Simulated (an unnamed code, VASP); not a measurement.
# Ti2Pd (Ti-Pd-Ti stack, (111) layers): VASP beside the unnamed code, part 2 of 2

Wanted: the spread between two codes on one cell, functional and k mesh. Of the first pair: The structure shown is the start of the unnamed-code relaxation below; VASP solves that cell, so the two are compared at the walk's first step.

VASP 6.6.1 and the unnamed code.

So far. Step 4 (Side by side): The forces differ by 1.6 meV/Å r.m.s., which is 4.0 % of the r.m.s. force of 0.039 eV/Å (both taken over all components). Where the cell holds vacuum, a pressure given here is an average over it and none of the material. Step 5 (unnamed code: relaxation, PBEsol): This is the run of step 2 again, met here at its other cell.

### 6. VASP: single point, PBEsol, relaxed cell, pair 2

Level of this step: PBEsol; plane waves and PAW (Ti_sv, Pd) (VASP).

The same cell, functional, mesh and smearing now go to VASP, with its own data sets.

File INCAR:

```
SYSTEM = Ti2Pd
PREC = Accurate
ENCUT = 400
EDIFF = 1E-06
NELM = 120
ISMEAR = 0
SIGMA = 0.1
LREAL = .FALSE.
ALGO = Normal
GGA = PS
NBANDS = 23
LASPH = .TRUE.
LORBIT = 11
LWAVE = .FALSE.
LCHARG = .FALSE.
ISIF = 2
LDIPOL = .TRUE.
IDIPOL = 3
DIPOL = 0.5 0.5 0.236
LVHAR = .TRUE.
GGA_COMPAT = .FALSE.
NELMDL = -8
KPAR = 2
```

File POSCAR:

```
Ti2Pd
1.0
    2.7654878911     -0.0000029023      0.0000000000
   -1.3827414321      2.3949842187      0.0000000000
    0.0000000000      0.0000000000     32.7835731424
Ti Pd
2 1
Direct
    0.0000000000      0.0000000000      0.1684040001
    0.6666666667      0.3333333333      0.3041433313
    0.3333333333      0.6666666667      0.2362736657
```

File KPOINTS:

```
Automatic mesh
0
Gamma
12 12 1
0 0 0
```

PAW data sets: Ti_sv and Pd (PBE family, release 64).

Run with:

```
mpirun -np 2 vasp_std
```

Numbers of over 12 decimals in the logs are rounded to 6 here.

The log of the run:

```text
[banner, memory and clock lines left out]
running    2 mpi-ranks, on    1 nodes
[...]
[... a notice as in an earlier step ...]

 LDA part: xc-table for (Slater+PW92), standard interpolation
 POSCAR, INCAR and KPOINTS ok, starting setup
[...]
entering main loop
       N       E                     dE             d eps       ncg     rms          rms(c)
DAV:   1     0.276026756670E+03    0.27603E+03   -0.15666E+04  1114   0.108E+03
DAV:   2     0.113698557479E+02   -0.26466E+03   -0.25557E+03  1014   0.345E+02
DAV:   3    -0.197376156368E+02   -0.31107E+02   -0.29884E+02  1577   0.101E+02
DAV:   4    -0.236716848272E+02   -0.39341E+01   -0.38850E+01  1234   0.310E+01
[...]
DAV:  26    -0.212177677405E+02   -0.18507E-05   -0.64848E-08   472   0.967E-04    0.148E-04
DAV:  27    -0.212177696315E+02   -0.18910E-05   -0.61175E-08   479   0.978E-04    0.137E-04
DAV:  28    -0.212177701314E+02   -0.49985E-06   -0.15629E-08   458   0.589E-04
   1 F= -.21217770E+02 E0= -.21195565E+02  d E =-.444111E-01
```

OUTCAR, selected parts (step 6):

```text
  Total       -0.2588649     -0.2588649     -0.2146715      0.0000000      0.0000000      0.0000000
  in kB       -1.9100880     -1.9100880     -1.5839980      0.0000000      0.0000000      0.0000000
  external PRESSURE =      -1.8013913 kB  Pullay stress =       0.0000000 kB

 POSITION                                       TOTAL-FORCE (eV/Angst)
 -----------------------------------------------------------------------------------
      0.00000      0.00000      5.52088        -0.000000     -0.000000     -0.004826
      1.38274      0.79833      9.97091         0.000000      0.000000      0.004826
      0.00000      1.59666      7.74590         0.000000      0.000000     -0.000000
 -----------------------------------------------------------------------------------
    total drift:                               -0.000000      0.000000      0.000419

  FREE ENERGIE OF THE ION-ELECTRON SYSTEM (eV)
  ---------------------------------------------------
  free  energy   TOTEN  =       -21.2177701314 eV

  energy  without entropy=      -21.1733589830  energy(sigma->0) =      -21.19556456

[... 1 part as in an earlier step ...]

[... 2 further parts left out ...]
[key lines of the parts left out:]
E-fermi :  -1.4363
```

The run ends at a pressure of -0.18 GPa, with forces up to 0.0048 eV/Å.

### 7. Comparison

What differs besides the data sets and the points named for the pairs above, as far as they apply: the data sets hold 42 valence electrons in the unnamed code (on its PAW soft_1 files) and 34 in VASP. Total energies have different zeros and are not compared.

The largest component of a force difference here is 5 meV/Å. Where the cell holds vacuum, a pressure given here is an average over it and none of the material.

### 8. VASP: zone-centre phonons, PBEsol

Second derivatives magnify differences that forces hide, and they need a tight electronic threshold.

INCAR: that of step 6 with these lines changed.

```diff
@@ -2,7 +2,7 @@
 PREC = Accurate
-ENCUT = 400
-EDIFF = 1E-06
+ENCUT = 500
+EDIFF = 1E-08
 NELM = 120
-ISMEAR = 0
-SIGMA = 0.1
+ISMEAR = 1
+SIGMA = 0.2
 LREAL = .FALSE.
@@ -20,2 +20,3 @@
 LVHAR = .TRUE.
+IBRION = 8
 GGA_COMPAT = .FALSE.
```

File POSCAR:

```
Ti2Pd
1.0
    2.7667065471     -0.0000029036      0.0000000000
   -1.3833507590      2.3960396064      0.0000000000
    0.0000000000      0.0000000000     32.7835731424
Ti Pd
2 1
Direct
    0.0000000000      0.0000000000      0.1684496779
    0.6666666667      0.3333333333      0.3040976535
    0.3333333333      0.6666666667      0.2362736657
```

File KPOINTS:

```
Automatic mesh
0
Gamma
6 6 1
0 0 0
```

Run with:

```
mpirun -np 2 vasp_std
```

The log of the run:

```text
[... set-up lines as in an earlier step ...]
 entering main loop
       N       E                     dE             d eps       ncg     rms          rms(c)
DAV:   1     0.307038970753E+03    0.30704E+03   -0.17363E+04   402   0.126E+03
DAV:   2     0.117932613788E+02   -0.29525E+03   -0.28511E+03   387   0.367E+02
DAV:   3    -0.192459109766E+02   -0.31039E+02   -0.29857E+02   575   0.107E+02
DAV:   4    -0.235856869288E+02   -0.43398E+01   -0.43035E+01   471   0.331E+01
[...]
DAV:  30    -0.212642607333E+02   -0.92357E-07   -0.13196E-09   175   0.187E-04    0.278E-05
DAV:  31    -0.212642607642E+02   -0.30905E-07   -0.31040E-10   168   0.940E-05    0.122E-05
DAV:  32    -0.212642607702E+02   -0.59476E-08   -0.15190E-11   161   0.562E-05
   1 F= -.21264261E+02 E0= -.21247160E+02  d E =-.513017E-01
 Linear response reoptimize wavefunctions to high precision
DAV:   1    -0.212642607724E+02   -0.22205E-08    0.10464E-10   161   0.296E-05
DAV:   2    -0.212642607724E+02    0.00000E+00    0.15290E-10   161   0.184E-05
 Linear response DOF=           4
 Linear response progress:
[...]
RMM:  14    -0.239518348516E+00    0.55750E-07   -0.15272E-07  1452   0.941E-05    0.119E-05
RMM:  15    -0.239518328586E+00    0.19930E-07    0.81152E-08  1456   0.565E-05    0.371E-06
RMM:  16    -0.239518333700E+00   -0.51145E-08   -0.42992E-08  1541   0.314E-05    0.196E-06
 first order change of Fermi-energy   0.14093E-02
 force on displaced ion       3 direction 1 :  -0.855   0.000   0.000
 Linear response progress:
  Degree of freedom:   4/  4
       N       E                     dE             d eps       ncg     rms          rms(c)
RMM:   1    -0.100197936286E+01   -0.10020E+01   -0.29857E+00   771   0.122E+01
RMM:   2    -0.113455326117E+01   -0.13257E+00   -0.29762E+00   532   0.717E+00    0.715E+00
RMM:   3    -0.293311444943E+03   -0.29218E+03    0.78933E+00   856   0.302E+01    0.159E+02
RMM:   4    -0.176658776653E+01    0.29154E+03   -0.33589E+01   709   0.271E+01    0.438E+00
[...]
RMM:  24    -0.297238266918E+00    0.13313E-06    0.36603E-08   739   0.557E-05    0.335E-06
RMM:  25    -0.297238241355E+00    0.25563E-07    0.13977E-08   792   0.306E-05    0.556E-06
RMM:  26    -0.297238231967E+00    0.93886E-08    0.26818E-08   749   0.202E-05    0.122E-05
 first order change of Fermi-energy   0.15513E+00
 force on displaced ion       3 direction 3 :  -0.000   0.000  23.080
 Linear response finished
```

From OUTCAR (step 8):

```text
  Total       -0.6280287     -0.6280287      0.3989957      0.0000000      0.0000000      0.0000000
  in kB       -4.6299571     -4.6299571      2.9414785      0.0000000      0.0000000      0.0000000
  external PRESSURE =      -2.1061453 kB  Pullay stress =       0.0000000 kB

 POSITION                                       TOTAL-FORCE (eV/Angst)
 -----------------------------------------------------------------------------------
      0.00000      0.00000      5.52238         0.000000      0.000000     -0.095268
      1.38335      0.79868      9.96941        -0.000000     -0.000000      0.095268
      0.00000      1.59736      7.74590         0.000000      0.000000     -0.000000
 -----------------------------------------------------------------------------------
    total drift:                               -0.000001      0.000000     -0.000299

[... 2 further parts left out ...]
```

Energies printed during the response cycles are not total energies of the cell.

### 9. The unnamed code: zone-centre phonons, PBEsol

The same cell, functional, mesh and smearing now go to the unnamed code, which takes its cutoff from its data sets.

The cell is taken from a series of runs on this material, whose earlier steps may have relaxed, scaled, displaced or heated it; both programs get it as it stands.

File input.yaml:

```yaml
crystal:
  lattice:
    - [2.7667065471, -2.9036e-06, 0.0]
    - [-1.383350759, 2.3960396064, 0.0]
    - [0.0, 0.0, 32.7835731424]
  atoms:
    - { symbol: Ti, position: [0.0, 0.0, 0.1684496779] }
    - { symbol: Pd, position: [0.3333333333, 0.6666666667, 0.2362736657] }
    - { symbol: Ti, position: [0.6666666667, 0.3333333333, 0.3040976535] }
  periodic: [true, true, false]
kpoints:
  mp_grid: { grid: [6, 6, 1] }
hamiltonian:
  xc: pbesol
  pseudopotentials: { kind: paw, paw: { folder: soft_1 }, xc_functional: pbe }
scf:
  occupations: { method: methfessel_paxton, width: 0.2 }
output:
  eigenvalues: true
phonons:
  method: dfpt
  qmesh: [2, 2, 1]
  temperatures: { t_max: 1000, t_step: 50 }
  qpath:
    path:
      - [0.0, 0.0, 0.0]
      - [0.5, 0.0, 0.0]
      - [0.33333333, 0.33333333, 0.0]
      - [0.0, 0.0, 0.0]
    npoints: 10
```

Run with:

```
dft run input.yaml --threads 8 --pin off --max-ram 20480MiB --backend cpu --events-out ev --progress --plain --runs-dir out
```

The log of the run:

```text
[...]
largest difference from the sums on the solved wave vectors: F 8.09e-2 eV, S 1.01e-4 and C_V 2.62e-5 eV/K
  zero-point energy: 0.038493 eV/cell   skipped modes (ω ≤ 0): 243, of them read as no rigid motion or as one in doubt: 240 (3.506e0 modes/cell left out, lowest -179.03 cm⁻¹)   left out of the sums: 3.90e-1 of the cell's modes: C_V's classical limit lies that fraction below 3 k_B per atom; for a crystal, a wire or a layer, F and S can be off by more, and a phonons.interpolated_qmesh denser along its periods is the remedy for the sampling
[key lines of the parts left out:]
SCF converged after 17 iterations
Free energy (F): -11853.118583 eV
Fermi energy:    -4.574311 eV
```

It took 41 s on 8 threads of Arm Neoverse V1, shared host; peak memory 1.1 GiB.

### 10. Differences

What differs besides the data sets and the points named for the pairs above, as far as they apply: VASP's run holds the zone centre alone; the data sets hold 42 valence electrons in the unnamed code (on its PAW soft_1 files) and 34 in VASP; the cutoff is 420 eV in the unnamed code and 500 eV in VASP. Total energies have different zeros and are not compared.

The two programs side by side:

| quantity | unnamed code | VASP | difference |
| --- | --- | --- | --- |
| frequency 9 of the sorted lists (cm⁻¹) | 195.5 | 494.8 | -299.3 |

That frequency is where the two lists differ most. Here are all the zone-centre modes by rising frequency (cm⁻¹; imaginary ones negative). Three are rigid translations and should lie at zero:

| program | modes |
| --- | --- |
| unnamed code | 0.0, 0.0, 0.0, 67.9, 67.9, 72.2, 72.2, 188.9, 195.5 |
| VASP | -279.3, -0.4, -0.4, 68.4, 68.4, 73.7, 73.7, 191.3, 494.8 |

Not compared: the zone-centre modes one by one (VASP has an acoustic mode far from zero). Where the cell holds vacuum, a pressure given here is an average over it and none of the material.

### 11. Summary of results

```yaml
r_m_s_force_difference_single_point_pbesol_start_cell_pair_1: 1.6 meV/Å
r_m_s_force_difference_single_point_pbesol_relaxed_cell_pair_2: 2.3 meV/Å
difference_in_frequency_9_of_the_sorted_lists_zone_centre_phonons_pbesol: -299 cm⁻¹
```

In words: The r.m.s. force difference is 2.3 meV/Å (single point, PBEsol, relaxed cell, pair 2), within the 12 meV/Å picked in this series as the mark of a large difference. The data sets hold unlike numbers of valence electrons (42 in the unnamed code and 34 in VASP), so part of the differences may come from the potentials. What causes the difference of the zone-centre phonons, PBEsol pair stays open here. 1 further pair of this series is not shown here. Such differences can come from data sets, numerical settings and the points named under the comparisons, not from the functional's error against experiment.

### A fault in the set-up: the dipole correction in a response run

The input of VASP's phonon run in step 8 combines linear response (IBRION = 8) with the dipole correction (LDIPOL). VASP doesn't warn of that, but in this version the combination can spoil the modes that move atoms along the normal. The modes show it: a free slab can be moved in any direction at no cost, so three of them must be zero, yet only two lie within 10 cm⁻¹ of zero.

The rerun leaves the dipole correction out. Changes to INCAR:

```diff
-LDIPOL = .TRUE.
-IDIPOL = 3
-DIPOL = 0.5 0.5 0.236
-LVHAR = .TRUE.
```

VASP rounds the bands to 24 for these ranks. The runs side by side:

| run | LDIPOL |
| --- | --- |
| first run | on |
| rerun | off |
| finite displacements | on |

The modes in cm⁻¹, with imaginary ones negative and each column sorted, so that a row need not be the same vibration throughout:

| no. | first run | rerun | finite displacements | unnamed code, unchanged |
| --- | --- | --- | --- | --- |
| 1 | -279.3 | -0.4 | -0.5 | 0.0 |
| 2 | -0.4 | -0.4 | -0.5 | 0.0 |
| 3 | -0.4 | -0.3 | -0.2 | 0.0 |
| 4 | 68.4 | 68.3 | 68.3 | 67.9 |
| 5 | 68.4 | 68.3 | 68.3 | 67.9 |
| 6 | 73.7 | 73.7 | 73.9 | 72.2 |
| 7 | 73.7 | 73.7 | 73.9 | 72.2 |
| 8 | 191.3 | 188.9 | 189.1 | 188.9 |
| 9 | 494.8 | 195.7 | 195.7 | 195.5 |

Finite displacements (IBRION = 6) are an independent check, and do work with the dipole correction. Row by row, the rerun and that check differ by at most 0.3 cm⁻¹. The first run was on 2 MPI ranks of Intel Xeon Platinum 8259CL at 2.50GHz (Skylake/Cascade Lake), shared host. The new runs used another build of VASP 6.6.1, on 4 MPI ranks of AMD EPYC (Zen 3) in a virtual machine, shared host.

Row by row, the first run and the rerun differ most at no. 1 (-279.3 against -0.4 cm⁻¹) and no. 9 (494.8 against 195.7 cm⁻¹). Row by row, the rerun and the unnamed code differ by at most 1.5 cm⁻¹. The new values replace the first ones. The other numbers above are still those of the first settings.

[Lines on the potential files, build, host, timing and source positions are cut from VASP's logs without a mark.]

[Logs are printed without paths, hosts, clocks, repeated set-up lines and the standing remarks that a program may print on its own settings, such as how far it seeks lower states.]

[Hosts, paths, dates, database ids (printed as entryN), source tags and the programs' standing remarks are cut or masked in the printed files.]

[VASP runs that did not converge can be left out without a line of their own.]
